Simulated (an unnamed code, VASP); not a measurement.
# Te2Pt: VASP beside the unnamed code

One calculation is typed for both programs; each brings its own data sets. How far apart do they land? The cell is taken from a series of runs on this material, whose earlier steps may have relaxed, scaled, displaced or heated it; both programs get it as it stands.

Method: plane waves, with VASP 6.6.1 beside it; LDA, in the unnamed code.

**1. Starting point**

The cell holds 3 atoms: 1 Pt and 2 Te. Cell: a = 3.977 Å, b = 3.947 Å, c = 30.424 Å, α = 90.0°, β = 90.0°, γ = 120.2°. Vacuum lies along c.

**2. VASP: zone-centre phonons, LDA, pair 1**

Second derivatives magnify differences that forces hide, and they need a tight electronic threshold.

Lines of VASP's logs that name or quote its potential files are left out.

Input file INCAR:

```
SYSTEM = Te2Pt
PREC = Accurate
ENCUT = 500
EDIFF = 1E-08
NELM = 120
ISMEAR = 0
SIGMA = 0.01
LREAL = .FALSE.
ALGO = Normal
GGA = CA
NBANDS = 17
LASPH = .TRUE.
LORBIT = 11
LWAVE = .FALSE.
LCHARG = .FALSE.
ISIF = 2
LDIPOL = .TRUE.
IDIPOL = 3
DIPOL = 0.5 0.5 0.329
LVHAR = .TRUE.
IBRION = 8
GGA_COMPAT = .FALSE.
EFERMI = MIDGAP
NELMDL = -8
KPAR = 2
```

Input file POSCAR:

```
Te2Pt
1.0
    3.9768741803      0.0000000000      0.0000000000
   -1.9884370901      3.4099743245      0.0000000000
    0.0000000000      0.0000000000     30.4240000000
Pt Te
1 2
Direct
    0.0000000000      0.0000000000      0.3286878780
    0.3343753812      0.6687507624      0.3734951920
    0.6656246188      0.3312492376      0.2838805640
```

Input file KPOINTS:

```
Automatic mesh
0
Gamma
9 9 1
0 0 0
```

The projector-augmented-wave data sets are Pt and Te (LDA family, release 64).

Run with:

```bash
$ mpirun -np 2 vasp_std
```

Numbers of over 12 decimals in the logs are rounded to 6 here.

The program printed:

```text
[banner, memory and clock lines left out]
running    2 mpi-ranks, on    1 nodes
 distrk:  each k-point on    1 cores,    2 groups
 distr:  one band on    1 cores,    1 groups

 POSCAR found type information on POSCAR PtTe
 POSCAR found :  2 types and       3 ions
 LDA part: xc-table for (Slater(with rela. corr.)+CA(PZ))
 , standard interpolation
 POSCAR, INCAR and KPOINTS ok, starting setup
 FFT: planning ... GRIDC
 FFT: planning ... GRID_SOFT
 FFT: planning ... GRID
 WAVECAR not read
 entering main loop
       N       E                     dE             d eps       ncg     rms          rms(c)
DAV:   1     0.162175070753E+03    0.16218E+03   -0.62898E+03   850   0.854E+02
DAV:   2     0.257142654393E+01   -0.15960E+03   -0.15185E+03  1414   0.146E+02
DAV:   3    -0.162055130810E+02   -0.18777E+02   -0.18616E+02  1093   0.628E+01
DAV:   4    -0.165482245596E+02   -0.34271E+00   -0.34209E+00  1285   0.102E+01
DAV:   5    -0.165532307534E+02   -0.50062E-02   -0.50061E-02  1341   0.119E+00
DAV:   6    -0.165533023218E+02   -0.71568E-04   -0.71568E-04  1319   0.102E-01
DAV:   7    -0.165533050223E+02   -0.27005E-05   -0.27005E-05  1360   0.174E-02
DAV:   8    -0.165533051028E+02   -0.80446E-07   -0.80468E-07  1265   0.215E-03    0.127E+01
DAV:   9    -0.161297502125E+02    0.42355E+00   -0.26461E+00   892   0.140E+01    0.774E+00
DAV:  10    -0.160442352263E+02    0.85515E-01   -0.10517E+00  1011   0.939E+00    0.300E+00
DAV:  11    -0.159653892042E+02    0.78846E-01   -0.16084E-01  1061   0.385E+00    0.717E-01
DAV:  12    -0.159627200125E+02    0.26692E-02   -0.43501E-02  1063   0.151E+00    0.298E-01
DAV:  13    -0.159627067074E+02    0.13305E-04   -0.18606E-03  1154   0.315E-01    0.282E-01
DAV:  14    -0.159628030523E+02   -0.96345E-04   -0.11578E-04  1059   0.678E-02    0.101E-01
[...]
DAV:  25    -0.159629844975E+02   -0.43096E-06   -0.13154E-08   900   0.639E-04    0.664E-04
DAV:  26    -0.159629846389E+02   -0.14137E-06   -0.12487E-09   978   0.313E-04    0.257E-04
DAV:  27    -0.159629848349E+02   -0.19600E-06   -0.17546E-09   849   0.264E-04    0.221E-04
DAV:  28    -0.159629849392E+02   -0.10437E-06   -0.32060E-10   893   0.800E-05    0.290E-04
DAV:  29    -0.159629849668E+02   -0.27589E-07    0.25265E-10   923   0.443E-05    0.689E-05
DAV:  30    -0.159629849956E+02   -0.28734E-07    0.31297E-10   826   0.244E-05    0.491E-05
DAV:  31    -0.159629850086E+02   -0.13065E-07    0.33615E-10   832   0.246E-05    0.222E-05
DAV:  32    -0.159629850125E+02   -0.38553E-08    0.35843E-10   797   0.181E-05
   1 F= -.15962985E+02 E0= -.15962985E+02  d E =0.000000E+00
 Linear response reoptimize wavefunctions to high precision
DAV:   1    -0.159629850148E+02   -0.23085E-08    0.36262E-10   808   0.733E-06
DAV:   2    -0.159629850148E+02   -0.13642E-10    0.37383E-10   828   0.195E-06
 Linear response DOF=           6
 Linear response progress:
  Degree of freedom:   1/  6
       N       E                     dE             d eps       ncg     rms          rms(c)
RMM:   1    -0.256532168972E+00   -0.25653E+00   -0.25279E-01  1555   0.330E+00
RMM:   2    -0.251460004939E+00    0.50722E-02   -0.67538E-03  1296   0.489E-01    0.188E-01
RMM:   3    -0.251385680012E+00    0.74325E-04   -0.34789E-04  1309   0.118E-01    0.113E-01
RMM:   4    -0.251863104219E+00   -0.47742E-03   -0.56423E-04  1358   0.130E-01    0.186E-02
RMM:   5    -0.251812361408E+00    0.50743E-04   -0.36022E-05  1363   0.371E-02    0.817E-03
RMM:   6    -0.251811837998E+00    0.52341E-06   -0.46248E-06  1419   0.118E-02    0.217E-03
RMM:   7    -0.251800666970E+00    0.11171E-04   -0.61845E-07  1464   0.428E-03    0.156E-03
RMM:   8    -0.251793116301E+00    0.75507E-05   -0.11048E-07  1446   0.171E-03    0.468E-04
RMM:   9    -0.251789874734E+00    0.32416E-05   -0.71500E-09  1493   0.780E-04    0.243E-04
RMM:  10    -0.251790485320E+00   -0.61059E-06   -0.79432E-09  1475   0.445E-04    0.468E-05
RMM:  11    -0.251790852176E+00   -0.36686E-06   -0.36597E-09  1543   0.108E-04    0.115E-05
RMM:  12    -0.251790985740E+00   -0.13356E-06   -0.36749E-09  1519   0.204E-05    0.519E-06
RMM:  13    -0.251790997211E+00   -0.11471E-07   -0.98426E-09  1532   0.133E-05    0.293E-06
RMM:  14    -0.251790977056E+00    0.20154E-07   -0.10086E-08  1485   0.605E-06    0.134E-06
RMM:  15    -0.251790971416E+00    0.56408E-08   -0.11474E-09  1274   0.461E-06    0.351E-07
 first order change of Fermi-energy   0.11034E-02
 force on displaced ion       1 direction 1 : -13.567   0.000   0.000
 Linear response progress:
  Degree of freedom:   2/  6
       N       E                     dE             d eps       ncg     rms          rms(c)
RMM:   1    -0.256359541024E+00   -0.25636E+00   -0.25218E-01  1553   0.331E+00
RMM:   2    -0.251394729670E+00    0.49648E-02   -0.67634E-03  1295   0.490E-01    0.188E-01
RMM:   3    -0.251319674344E+00    0.75055E-04   -0.35279E-04  1320   0.119E-01    0.113E-01
RMM:   4    -0.251804355446E+00   -0.48468E-03   -0.57331E-04  1362   0.131E-01    0.187E-02
RMM:   5    -0.251754592647E+00    0.49763E-04   -0.37087E-05  1387   0.375E-02    0.823E-03
RMM:   6    -0.251753797076E+00    0.79557E-06   -0.47267E-06  1454   0.118E-02    0.245E-03
RMM:   7    -0.251746916344E+00    0.68807E-05   -0.65263E-07  1461   0.416E-03    0.169E-03
[...]
RMM:   7    -0.274787385069E+00   -0.18108E-03   -0.24454E-05  1498   0.191E-02    0.565E-03
RMM:   8    -0.274796689707E+00   -0.93046E-05   -0.65957E-07  1535   0.371E-03    0.438E-03
RMM:   9    -0.274854736493E+00   -0.58047E-04   -0.73766E-06  1497   0.738E-03    0.226E-03
RMM:  10    -0.274876509951E+00   -0.21773E-04   -0.72407E-07  1535   0.252E-03    0.936E-04
RMM:  11    -0.274905438858E+00   -0.28929E-04   -0.16227E-06  1525   0.283E-03    0.396E-04
RMM:  12    -0.274909740770E+00   -0.43019E-05   -0.14032E-07  1596   0.115E-03    0.396E-04
RMM:  13    -0.274909963413E+00   -0.22264E-06   -0.30412E-07  1576   0.101E-03    0.165E-04
RMM:  14    -0.274909599528E+00    0.36388E-06   -0.38025E-07  1599   0.469E-04    0.897E-05
RMM:  15    -0.274907886779E+00    0.17127E-05   -0.12134E-06  1640   0.409E-04    0.116E-04
RMM:  16    -0.274907351718E+00    0.53506E-06    0.49881E-09  1556   0.101E-04    0.475E-05
RMM:  17    -0.274906155995E+00    0.11957E-05    0.38518E-08  1646   0.163E-04    0.291E-05
RMM:  18    -0.274905960246E+00    0.19575E-06   -0.34122E-07  1561   0.340E-05    0.805E-06
RMM:  19    -0.274905616006E+00    0.34424E-06   -0.50394E-08  1594   0.423E-05    0.102E-05
RMM:  20    -0.274905586533E+00    0.29474E-07   -0.56098E-08  1465   0.116E-05    0.296E-06
RMM:  21    -0.274905604636E+00   -0.18103E-07    0.27190E-08  1433   0.103E-05    0.174E-06
RMM:  22    -0.274905612572E+00   -0.79366E-08    0.16351E-08  1355   0.622E-06    0.797E-07
 first order change of Fermi-energy   0.62386E-01
 force on displaced ion       1 direction 3 :  -0.000  -0.124 -13.553
 Linear response progress:
  Degree of freedom:   4/  6
       N       E                     dE             d eps       ncg     rms          rms(c)
RMM:   1    -0.432876183334E-01   -0.43288E-01    0.35490E-02  3452   0.109E+00
RMM:   2    -0.427846339662E-01    0.50298E-03   -0.20629E-03  2315   0.237E-01    0.905E-02
RMM:   3    -0.427205122985E-01    0.64122E-04   -0.12214E-04  2325   0.626E-02    0.579E-02
RMM:   4    -0.426494862982E-01    0.71026E-04   -0.28133E-05  2397   0.297E-02    0.900E-03
RMM:   5    -0.426389795108E-01    0.10507E-04   -0.13409E-06  2474   0.726E-03    0.413E-03
RMM:   6    -0.426335775961E-01    0.54019E-05   -0.19700E-07  2481   0.253E-03    0.145E-03
RMM:   7    -0.426329453898E-01    0.63221E-06    0.46342E-08  2503   0.756E-04    0.627E-04
RMM:   8    -0.426327706275E-01    0.17476E-06   -0.54799E-08  2505   0.356E-04    0.247E-04
RMM:   9    -0.426326709174E-01    0.99710E-07   -0.12928E-08  2532   0.129E-04    0.463E-05
RMM:  10    -0.426326589256E-01    0.11992E-07   -0.47837E-08  2532   0.548E-05    0.887E-06
RMM:  11    -0.426326609572E-01   -0.20316E-08   -0.14026E-08  2569   0.164E-05    0.379E-06
 first order change of Fermi-energy  -0.93833E-03
 force on displaced ion       2 direction 1 :  -7.576  -0.000   0.000
 Linear response progress:
  Degree of freedom:   5/  6
       N       E                     dE             d eps       ncg     rms          rms(c)
RMM:   1    -0.432500093678E-01   -0.43250E-01    0.33436E-02  2106   0.109E+00
RMM:   2    -0.426202771767E-01    0.62973E-03   -0.21392E-03  1409   0.239E-01    0.901E-02
RMM:   3    -0.425554851994E-01    0.64792E-04   -0.11808E-04  1402   0.629E-02    0.576E-02
RMM:   4    -0.424846303255E-01    0.70855E-04   -0.26817E-05  1466   0.294E-02    0.912E-03
RMM:   5    -0.424741195509E-01    0.10511E-04   -0.13183E-06  1505   0.732E-03    0.409E-03
RMM:   6    -0.424695483608E-01    0.45712E-05   -0.37503E-07  1510   0.258E-03    0.185E-03
RMM:   7    -0.424682361571E-01    0.13122E-05    0.58274E-08  1522   0.102E-03    0.928E-04
RMM:   8    -0.424679748909E-01    0.26127E-06   -0.45138E-08  1531   0.457E-04    0.291E-04
RMM:   9    -0.424678657258E-01    0.10917E-06   -0.39025E-09  1551   0.158E-04    0.532E-05
RMM:  10    -0.424678457954E-01    0.19930E-07   -0.17614E-08  1545   0.619E-05    0.173E-05
RMM:  11    -0.424678507735E-01   -0.49781E-08   -0.14851E-08  1556   0.248E-05    0.510E-06
 first order change of Fermi-energy   0.29245E+00
 force on displaced ion       2 direction 2 :  -0.000  -7.696  -0.044
 Linear response progress:
  Degree of freedom:   6/  6
       N       E                     dE             d eps       ncg     rms          rms(c)
RMM:   1    -0.825513668734E-01   -0.82551E-01    0.10051E-02  2392   0.119E+00
RMM:   2    -0.741861276884E-01    0.83652E-02   -0.35545E-03  1506   0.332E-01    0.233E-01
RMM:   3    -0.716300727092E-01    0.25561E-02   -0.14070E-02  1570   0.415E-01    0.201E-01
RMM:   4    -0.699345332886E-01    0.16955E-02   -0.14085E-03  1450   0.155E-01    0.950E-02
RMM:   5    -0.698704204173E-01    0.64113E-04   -0.28723E-04  1509   0.690E-02    0.221E-02
RMM:   6    -0.699309486110E-01   -0.60528E-04   -0.63888E-06  1518   0.152E-02    0.172E-02
RMM:   7    -0.700211778254E-01   -0.90229E-04   -0.42062E-06  1527   0.868E-03    0.309E-03
RMM:   8    -0.700433216300E-01   -0.22144E-04   -0.34276E-07  1544   0.318E-03    0.221E-03
RMM:   9    -0.700813050051E-01   -0.37983E-04   -0.11793E-06  1482   0.356E-03    0.138E-03
RMM:  10    -0.701265575212E-01   -0.45253E-04   -0.13057E-06  1516   0.314E-03    0.983E-04
RMM:  11    -0.701312198401E-01   -0.46623E-05   -0.69773E-08  1529   0.733E-04    0.708E-04
RMM:  12    -0.701569179634E-01   -0.25698E-04   -0.90656E-07  1587   0.188E-03    0.356E-04
RMM:  13    -0.701568252943E-01    0.92669E-07   -0.39724E-07  1577   0.352E-04    0.259E-04
RMM:  14    -0.701600216597E-01   -0.31964E-05   -0.88384E-07  1641   0.109E-03    0.201E-04
[...]
RMM:  20    -0.701572272294E-01    0.10501E-06   -0.85228E-08  1586   0.194E-05    0.122E-05
RMM:  21    -0.701571654828E-01    0.61747E-07   -0.21095E-08  1592   0.195E-05    0.469E-06
RMM:  22    -0.701571766608E-01   -0.11178E-07   -0.25964E-08  1377   0.592E-06    0.374E-06
RMM:  23    -0.701572169830E-01   -0.40322E-07   -0.62735E-09  1447   0.927E-06    0.139E-06
RMM:  24    -0.701572538247E-01   -0.36842E-07   -0.27929E-10  1333   0.467E-06    0.124E-06
RMM:  25    -0.701573024623E-01   -0.48638E-07    0.24770E-09  1364   0.462E-06    0.860E-07
RMM:  26    -0.701573224059E-01   -0.19944E-07    0.17666E-09  1061   0.371E-06    0.226E-07
RMM:  27    -0.701573292733E-01   -0.68674E-08    0.13324E-09  1063   0.370E-06    0.285E-07
 first order change of Fermi-energy   0.35223E+00
 force on displaced ion       2 direction 3 :  -0.000  -0.046  -9.548
 Linear response finished
```

Parts of OUTCAR (step 2):

```text
ion  position               nearest neighbor table
   1  0.000  0.000  0.329-   3 2.66   2 2.66   3 2.66   2 2.66   3 2.66   2 2.66
   2  0.334  0.669  0.373-   1 2.66   1 2.66   1 2.66   3 3.54   3 3.57   3 3.57
   3  0.666  0.331  0.284-   1 2.66   1 2.66   1 2.66   2 3.54   2 3.57   2 3.57

  LATTYP: Found a base centered orthorhombic cell.
 ALAT       =     3.9768741803
 B/A-ratio  =     1.7149017896
 C/A-ratio  =     7.6502294568

 Subroutine GETGRP returns: Found  4 space group operations
 (whereof  2 operations were pure point group operations)

The static configuration has the point symmetry C_1h.
 The point group associated with its full space group is C_2h.

 Found     25 irreducible k-points:

   k-points           NKPTS =     25   k-points in BZ     NKDIM =     25   number of bands    NBANDS=     17

   dimension x,y,z NGX =    30 NGY =   30 NGZ =  224
   dimension x,y,z NGXF=    60 NGYF=   60 NGZF=  448

   ENCUT  =  500.0 eV  36.75 Ry    6.06 a.u.   7.25  7.20 55.47*2*pi/ulx,y,z

   NELECT =      22.0000    total number of electrons

 k-points in reciprocal lattice and weights: Automatic mesh
   0.00000000  0.00000000  0.00000000       0.012
   0.11111111 -0.00000000  0.00000000       0.049
   0.22222222 -0.00000000  0.00000000       0.049
   0.33333333 -0.00000000  0.00000000       0.049
   0.44444444 -0.00000000  0.00000000       0.049
   0.00000000  0.11111111  0.00000000       0.025
   0.11111111  0.11111111  0.00000000       0.049
   0.22222222  0.11111111  0.00000000       0.049
   0.33333333  0.11111111  0.00000000       0.049
[...]
0.00000000  0.44444444  0.00000000       0.025
   0.11111111  0.44444444  0.00000000       0.025

 dipolmoment           0.000000      0.000000      0.000000 electrons x Angstroem

 average (electrostatic) potential at core
       1 -77.2520       2 -97.9621       3 -97.9621

  Total       -0.4873899     -0.0631279      0.0824329     -0.0000000      0.0007037      0.0000000
  in kB       -1.8926826     -0.2451450      0.3201118     -0.0000000      0.0027326      0.0000000
  external PRESSURE =      -0.6059053 kB  Pullay stress =       0.0000000 kB

  energy-cutoff  :      500.00
  volume of cell :      412.58
      direct lattice vectors                 reciprocal lattice vectors
     3.976874180  0.000000000  0.000000000     0.251453769  0.146628670  0.000000000
    -1.988437090  3.409974324  0.000000000     0.000000000  0.293257340  0.000000000
     0.000000000  0.000000000 30.424000000     0.000000000  0.000000000  0.032868788

 POSITION                                       TOTAL-FORCE (eV/Angst)
 -----------------------------------------------------------------------------------
      0.00000      0.00000     10.00000         0.000000      0.000000     -0.000000
      0.00000      2.28042     11.36322         0.000000      0.000495      0.035908
      1.98844      1.12955      8.63678        -0.000000     -0.000495     -0.035908
 -----------------------------------------------------------------------------------
    total drift:                               -0.000000      0.000000      0.000004

 Eigenvectors and eigenvalues of the dynamical matrix
 ----------------------------------------------------

   1 f  =    5.559626 THz    34.932163 2PiTHz  185.449174 cm-1    22.992757 meV
             X         Y         Z           dx          dy          dz
      0.000000  0.000000 10.000000     0.000000    0.409288    0.623883
      0.000000  2.280423 11.363218    -0.000000   -0.253163   -0.396907
      1.988437  1.129551  8.636782    -0.000000   -0.253163   -0.396907

   2 f  =    5.502856 THz    34.575466 2PiTHz  183.555529 cm-1    22.757975 meV
             X         Y         Z           dx          dy          dz
      0.000000  0.000000 10.000000    -0.000000   -0.631751    0.404376
      0.000000  2.280423 11.363218     0.000000    0.390635   -0.257080
      1.988437  1.129551  8.636782     0.000000    0.390635   -0.257080

   3 f  =    5.476549 THz    34.410175 2PiTHz  182.678026 cm-1    22.649178 meV
             X         Y         Z           dx          dy          dz
      0.000000  0.000000 10.000000    -0.752801    0.000000   -0.000000
      0.000000  2.280423 11.363218     0.465452   -0.000000    0.000000
      1.988437  1.129551  8.636782     0.465452   -0.000000    0.000000

   4 f  =    4.778872 THz    30.026541 2PiTHz  159.406027 cm-1    19.763820 meV
             X         Y         Z           dx          dy          dz
      0.000000  0.000000 10.000000    -0.000000    0.000000    0.000000
      0.000000  2.280423 11.363218    -0.000000   -0.004584   -0.707092
      1.988437  1.129551  8.636782     0.000000    0.004584    0.707092

   5 f  =    4.034282 THz    25.348139 2PiTHz  134.569149 cm-1    16.684441 meV
             X         Y         Z           dx          dy          dz
      0.000000  0.000000 10.000000     0.000000    0.000000    0.000000
      0.000000  2.280423 11.363218     0.000000    0.707092   -0.004584
      1.988437  1.129551  8.636782    -0.000000   -0.707092    0.004584

   6 f  =    4.003403 THz    25.154122 2PiTHz  133.539143 cm-1    16.556736 meV
             X         Y         Z           dx          dy          dz
      0.000000  0.000000 10.000000    -0.000000    0.000000    0.000000
      0.000000  2.280423 11.363218    -0.707107    0.000000   -0.000000
      1.988437  1.129551  8.636782     0.707107   -0.000000    0.000000

   7 f/i=    0.000269 THz     0.001691 2PiTHz    0.008976 cm-1     0.001113 meV
             X         Y         Z           dx          dy          dz
      0.000000  0.000000 10.000000     0.658248   -0.000000    0.000000
      0.000000  2.280423 11.363218     0.532311   -0.000000    0.000000
      1.988437  1.129551  8.636782     0.532311   -0.000000    0.000000

   8 f/i=    0.000732 THz     0.004598 2PiTHz    0.024411 cm-1     0.003027 meV
             X         Y         Z           dx          dy          dz
      0.000000  0.000000 10.000000     0.000000    0.658301   -0.003651
      0.000000  2.280423 11.363218     0.000000    0.532264   -0.002950
      1.988437  1.129551  8.636782     0.000000    0.532264   -0.002950

   9 f/i=    0.078232 THz     0.491548 2PiTHz    2.609549 cm-1     0.323543 meV
             X         Y         Z           dx          dy          dz
      0.000000  0.000000 10.000000     0.000000   -0.003768   -0.668758
      0.000000  2.280423 11.363218     0.000000   -0.002877   -0.525705
      1.988437  1.129551  8.636782     0.000000   -0.002877   -0.525705

 ELASTIC MODULI CONTR FROM IONIC RELAXATION (kBar)
 Direction    XX          YY          ZZ          XY          YZ          ZX
 --------------------------------------------------------------------------------
 XX        -136.8328    -75.3398   -135.9007     -0.0000     61.1640      0.0000
 YY         -75.3398   -143.3762   -137.1169     -0.0000    -66.1650     -0.0000
 ZZ        -135.9007   -137.1169   -173.0544     -0.0000     -0.2882     -0.0000
 XY          -0.0000     -0.0000     -0.0000    -34.4299     -0.0000     60.5293
 YZ          61.1640    -66.1650     -0.2882     -0.0000   -125.1707     -0.0000
 ZX           0.0000     -0.0000     -0.0000     60.5293     -0.0000   -106.4130
 --------------------------------------------------------------------------------

 vacuum level on the upper side and lower side of the slab         2.338         2.338
```

The gap is read on the k-mesh alone, so it is an upper bound where the band edges lie off the mesh. Energies printed during the response cycles are not total energies of the cell.

**Rerun: the dipole correction in a response run**

The input of VASP's phonon run in step 2 combines linear response (IBRION = 8) with the dipole correction (LDIPOL). VASP doesn't warn of that, but in this version the combination can spoil the modes that move atoms along the normal.

The rerun leaves the dipole correction out. Changes to INCAR:

```diff
-LDIPOL = .TRUE.
-IDIPOL = 3
-DIPOL = 0.5 0.5 0.329
-LVHAR = .TRUE.
-KPAR = 2
+KPAR = 8
```

KPAR shares the k points among the ranks. The runs of the test:

| run | LDIPOL |
| --- | --- |
| first run | on |
| rerun | off |
| finite displacements | on |

The modes in cm⁻¹, with imaginary ones negative and each column sorted, so that a row need not be the same vibration throughout:

| no. | first run | rerun | finite displacements |
| --- | --- | --- | --- |
| 1 | -2.6 | 0.0 | 0.0 |
| 2 | 0.0 | 0.0 | 0.0 |
| 3 | 0.0 | 0.0 | 0.0 |
| 4 | 133.5 | 133.5 | 133.5 |
| 5 | 134.6 | 134.6 | 134.6 |
| 6 | 159.4 | 159.3 | 159.3 |
| 7 | 182.7 | 182.7 | 182.7 |
| 8 | 183.6 | 183.6 | 183.6 |
| 9 | 185.4 | 185.5 | 185.5 |

Finite displacements (IBRION = 6) are an independent check, and do work with the dipole correction. Row by row, the rerun and that check differ by at most 0.1 cm⁻¹. The first run was on 2 MPI ranks of Intel Xeon Platinum 8259CL at 2.50GHz (Skylake/Cascade Lake), shared host. The new runs used another build of VASP 6.6.1, on 8 MPI ranks of AMD EPYC (Zen 5) in a virtual machine, shared host.

Row by row, the first run and the rerun differ by at most 2.6 cm⁻¹. The other numbers above are still those of the first settings.

[end of part 1 of 2]

[Lines on the potential files, build, host, timing and source positions are cut from VASP's logs without a mark.]

[Logs are printed without paths, hosts, clocks, repeated set-up lines and the standing remarks that a program may print on its own settings, such as how far it seeks lower states.]

[Hosts, paths, dates, database ids (printed as entryN), source tags and the programs' standing remarks are cut or masked in the printed files.]

[VASP runs that did not converge can be left out without a line of their own.]
